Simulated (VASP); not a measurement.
# Si5C (P4/mmm) in VASP: further runs, part 2 of 2

VASP 6.6.1. Earlier steps stand in the parts before.

**4. Relaxation of cell and atoms, PBE**

Input file INCAR:

```
PREC = Accurate
ENCUT = 600
EDIFF = 1E-6
ISMEAR = 0
SIGMA = 0.1
LREAL = F
LASPH = T
NELM = 100
ALGO = Normal
ISIF = 3
LWAVE = F
LCHARG = F
GGA = PE
IBRION = 2
NSW = 100
EDIFFG = -0.01
```

Input file KPOINTS:

```
regular mesh
0
Gamma
  14 14 4
```

Input file POSCAR:

```
Si5C
1.0
    2.7148010627      0.0000000000      0.0000000000
    0.0000000000      2.7148010627      0.0000000000
    0.0000000000      0.0000000000     10.4158395724
Si C
5 1
Direct
    0.5000000000      0.5000000000      0.1144019066
    0.0000000000      0.0000000000      0.3162549157
    0.5000000000      0.5000000000      0.5000000000
    0.0000000000      0.0000000000      0.6837450843
    0.5000000000      0.5000000000      0.8855980934
    0.0000000000      0.0000000000      0.0000000000
```

Potentials or basis: VASP PAW PBE potentials, release 64 (Si, C).

Launch:

```bash
$ cat potpaw_PBE.64/Si/POTCAR potpaw_PBE.64/C/POTCAR > POTCAR
$ mpirun -np 1 vasp_std > vasp.out
```

OUTCAR:

```text
PREC = Accurate
   ENCUT = 600
   EDIFF = 1E-6
   ISMEAR = 0
   LREAL = F
   LASPH = T
   NELM = 100
   ISIF = 3
   GGA = PE
   IBRION = 2
   NSW = 100
   EDIFFG = -0.01

 ion  position               nearest neighbor table
   1  0.500  0.500  0.114-   6 2.26   6 2.26   6 2.26   6 2.26   5 2.38   2 2.85   2 2.85   2 2.85
                             2 2.85
   2  0.000  0.000  0.316-   3 2.71   3 2.71   3 2.71   3 2.71   1 2.85   1 2.85   1 2.85   1 2.85

   3  0.500  0.500  0.500-   2 2.71   4 2.71   2 2.71   4 2.71   2 2.71   4 2.71   2 2.71   4 2.71

   4  0.000  0.000  0.684-   3 2.71   3 2.71   3 2.71   3 2.71   5 2.85   5 2.85   5 2.85   5 2.85

   5  0.500  0.500  0.886-   6 2.26   6 2.26   6 2.26   6 2.26   1 2.38   4 2.85   4 2.85   4 2.85
                             4 2.85
   6  0.000  0.000  0.000-   1 2.26   5 2.26   1 2.26   5 2.26   1 2.26   5 2.26   1 2.26   5 2.26
[... 406 lines left out ...]

 E-fermi :  10.4515     XC(G=0): -11.4955

 val. band max:       10.4512938137   @ k =   0.5000   0.3571   0.5000
 cond. band min:      10.4866630521   @ k =   0.5000   0.2857   0.0000
 fundamental gap:      0.0353692384
 Fermi energy:        10.4515468358

 k-point     1 :       0.0000    0.0000    0.0000
  band No.  band energies     occupation
      1      -5.8564      2.00000
      2      -3.4753      2.00000
      3      -2.6375      2.00000
      4       0.9735      2.00000
      5       1.0233      2.00000
      6       7.0618      2.00000
[... 433 lines left out ...]
      3       0.6242      2.00000
      4       2.1573      2.00000
      5       4.1262      2.00000
      6       4.1271      2.00000
[... 8 lines left out ...]
     15      11.5265      0.00000
     16      11.9296      0.00000

 [... further k-points ...]

------------------------ aborting loop because EDIFF is reached ----------------------------------------

  FORCE on cell =-STRESS in cart. coord.  units (eV):
  Direction    XX          YY          ZZ          XY          YZ          ZX
  --------------------------------------------------------------------------------------
  -------------------------------------------------------------------------------------
  Total       -0.0245007     -0.0245007     -0.0149911      0.0000000      0.0000000     -0.0000000
  in kB       -0.5166485     -0.5166485     -0.3161197      0.0000000      0.0000000     -0.0000000
  external PRESSURE =      -0.4498055 kB  Pullay stress =       0.0000000 kB
[... 21 lines left out ...]
  FREE ENERGIE OF THE ION-ELECTRON SYSTEM (eV)
  ---------------------------------------------------
  free  energy   TOTEN  =       -30.8166011208 eV

  energy  without entropy=      -30.8036798066  energy(sigma->0) =      -30.81014046

 reached required accuracy - stopping structural energy minimisation
```

OSZICAR:

```text
N       E                     dE             d eps       ncg     rms          rms(c)
DAV:   1     0.576515169886E+02    0.57652E+02   -0.11427E+04  3456   0.148E+03
[... 104 lines left out ...]
       N       E                     dE             d eps       ncg     rms          rms(c)
DAV:   1    -0.308166880358E+02   -0.15310E-02   -0.47231E-02  3784   0.137E+00    0.126E-01
DAV:   2    -0.308166870645E+02    0.97135E-06   -0.23745E-03  4368   0.335E-01    0.760E-02
DAV:   3    -0.308166388209E+02    0.48244E-04   -0.31630E-04  4768   0.987E-02    0.496E-02
DAV:   4    -0.308166039558E+02    0.34865E-04   -0.14464E-04  4648   0.682E-02    0.972E-03
DAV:   5    -0.308166008241E+02    0.31317E-05   -0.23511E-05  4600   0.299E-02    0.883E-03
DAV:   6    -0.308166011208E+02   -0.29674E-06   -0.15175E-06  2480   0.915E-03
  12 F= -.30816601E+02 E0= -.30810140E+02  d E =-.371167E-03
```

CONTCAR:

```text
Si5C
   1.00000000000000
     2.7566762212048479    0.0000000000000000   -0.0000000000000000
     0.0000000000000000    2.7566762212048479   -0.0000000000000000
     0.0000000000000000   -0.0000000000000000    9.9982115760409442
  Si              C
     5     1
Direct
     0.5000000000000000    0.5000000000000000    0.1176725084752135
     0.0000000000000000    0.0000000000000000    0.3149482436363487
     0.5000000000000000    0.5000000000000000    0.5000000000000000
     0.0000000000000000    0.0000000000000000    0.6850517563636513
     0.5000000000000000    0.5000000000000000    0.8823274915247866
     0.0000000000000000    0.0000000000000000    0.0000000000000000

  0.00000000E+00  0.00000000E+00  0.00000000E+00
  0.00000000E+00  0.00000000E+00  0.00000000E+00
  0.00000000E+00  0.00000000E+00  0.00000000E+00
  0.00000000E+00  0.00000000E+00  0.00000000E+00
  0.00000000E+00  0.00000000E+00  0.00000000E+00
  0.00000000E+00  0.00000000E+00  0.00000000E+00
```

Run time: 12 min. Hardware: 1 thread of Intel Xeon Platinum 8375C at 2.90GHz (Ice Lake), shared host; peak memory 0.3 GiB.

Results:

```yaml
Free_energy: -30.8166 eV
Relaxed_volume: 12.66 Å³/atom
Relaxed_cell: a = 2.757 Å, b = 2.757 Å, c = 9.998 Å, α = 90.00°, β = 90.00°, γ = 90.00°
Space_group_after_relaxing_to_0.1_Å: P4/mmm (No. 123)
Energy_gained_by_relaxing: 4.7 meV/atom
Ionic_steps: 12
Pressure_after_relaxing: 0.0 GPa
Largest_force_after_relaxing: 0.007 eV/Å
```

Forces on the atoms (eV/Å):
```
Si   0.000  0.000  0.007
Si   0.000  0.000  0.000
Si   0.000  0.000  0.000
Si   0.000  0.000  0.000
Si   0.000  0.000 -0.007
C    0.000  0.000  0.000
```

The path:
```csv
step,energy change (eV),largest force (eV/Å),pressure (GPa),volume (Å³)
1,0.0000,0.1776,-0.37,76.77
2,-0.0054,0.1351,-0.15,76.44
3,-0.0146,0.0396,0.56,75.47
4,-0.0193,0.0755,-0.01,75.91
5,-0.0202,0.0933,-0.35,76.17
6,-0.0227,0.1145,0.04,75.99
7,-0.0228,0.1110,-0.01,76.01
8,-0.0249,0.0893,0.04,75.96
9,-0.0275,0.0709,0.20,75.84
10,-0.0276,0.0725,0.24,75.81
11,-0.0265,0.1162,-0.58,76.31
12,-0.0279,0.0066,-0.04,75.98
```

Final structure:
```xyz
6
Lattice="2.7567 0.0000 0.0000 0.0000 2.7567 0.0000 0.0000 0.0000 9.9982" Properties=species:S:1:pos:R:3 pbc="T T T"
Si    1.3783    1.3783    1.1765
Si    0.0000    0.0000    3.1489
Si    1.3783    1.3783    4.9991
Si    0.0000    0.0000    6.8493
Si    1.3783    1.3783    8.8217
C     0.0000    0.0000    0.0000
```

Caveat: the highest band isn't always empty, so the run may have too few bands.

**5. Overview**

```csv
task,spin,cell,k mesh,cutoff (eV),gap on the mesh (eV),pressure (GPa),moment (μB),largest force (eV/Å)
single point,collinear,"a = 2.715, b = 2.715, c = 10.416 Å, 6 atoms, atomic positions A",6 × 6 × 2,520,none,-0.1,0.00,-
single point,collinear,"a = 2.756, b = 2.756, c = 11.692 Å, 6 atoms, atomic positions B",6 × 6 × 2,520,none,-8.8,0.00,1.24
relaxation of cell and atoms,off,"relaxed from a = 2.715, b = 2.715, c = 10.416 Å, 6 atoms, atomic positions A",14 × 14 × 4,600,-,0.0,-,0.01
```

Alike in all rows: level PBE; potentials or basis VASP PAW PBE potentials, release 64 (Si, C); smearing gaussian 0.1 eV.

Caveats: some runs use coarse meshes; forces of over 1 eV/Å act on the atoms, so gaps and moduli don't describe the material at rest (at least some runs); the highest band isn't always empty, so the run may have too few bands (at least some runs).

Total energies depend on the potentials used, so only differences within one code and one set of settings carry meaning.

The gap in the log of VASP goes by the Fermi energy; the results here count the filled bands.

Follow-up:

The output of one of the VASP runs behind these results (Si5C, PBE, 14×14×4 mesh) holds a warning:

```
Your highest band is occupied at some k-points! Unless you are
performing a calculation for an insulator or semiconductor, without
unoccupied bands, you have included TOO FEW BANDS!! Please increase
the parameter NBANDS in file INCAR to ensure that the highest band
is unoccupied at all k-points. It is always recommended to include
a few unoccupied bands to accelerate the convergence of
molecular-dynamics runs (even for insulators or semiconductors),
since the presence of unoccupied bands improves wavefunction
prediction and helps to suppress 'band-crossings'.
```

With 16 bands the highest one wasn't always empty. A run without an empty band can't tell whether further states should be occupied, and if they should, its results are off.

So the calculation was run again with this line in the INCAR, all else as before:

```
NBANDS = 23
```

The warning no longer appears.

|  | first run | second run |
| --- | --- | --- |
| energy per atom, σ → 0 (eV) | -5.1350 | -5.1382 |
| relaxed volume per atom (Å³) | 12.66 | 12.58 |
| relaxed length of the first cell vector (Å) | 2.757 | 2.796 |
| relaxed length of the third cell vector (Å) | 9.998 | 9.656 |

With the change the energy per atom falls by 0.0032 eV. As far as this setting goes, the second run's values are the better ones. But the second run ends far from its input cell, whose plane waves it kept, so it should be relaxed again from there. The other settings and the input cell are as before, and weren't tested.

Both runs used VASP 6.6.1, the later one in a build with local bug fixes that don't change this comparison. The second took 31 min on one core of an Intel Xeon 6975P-C, on a shared host.
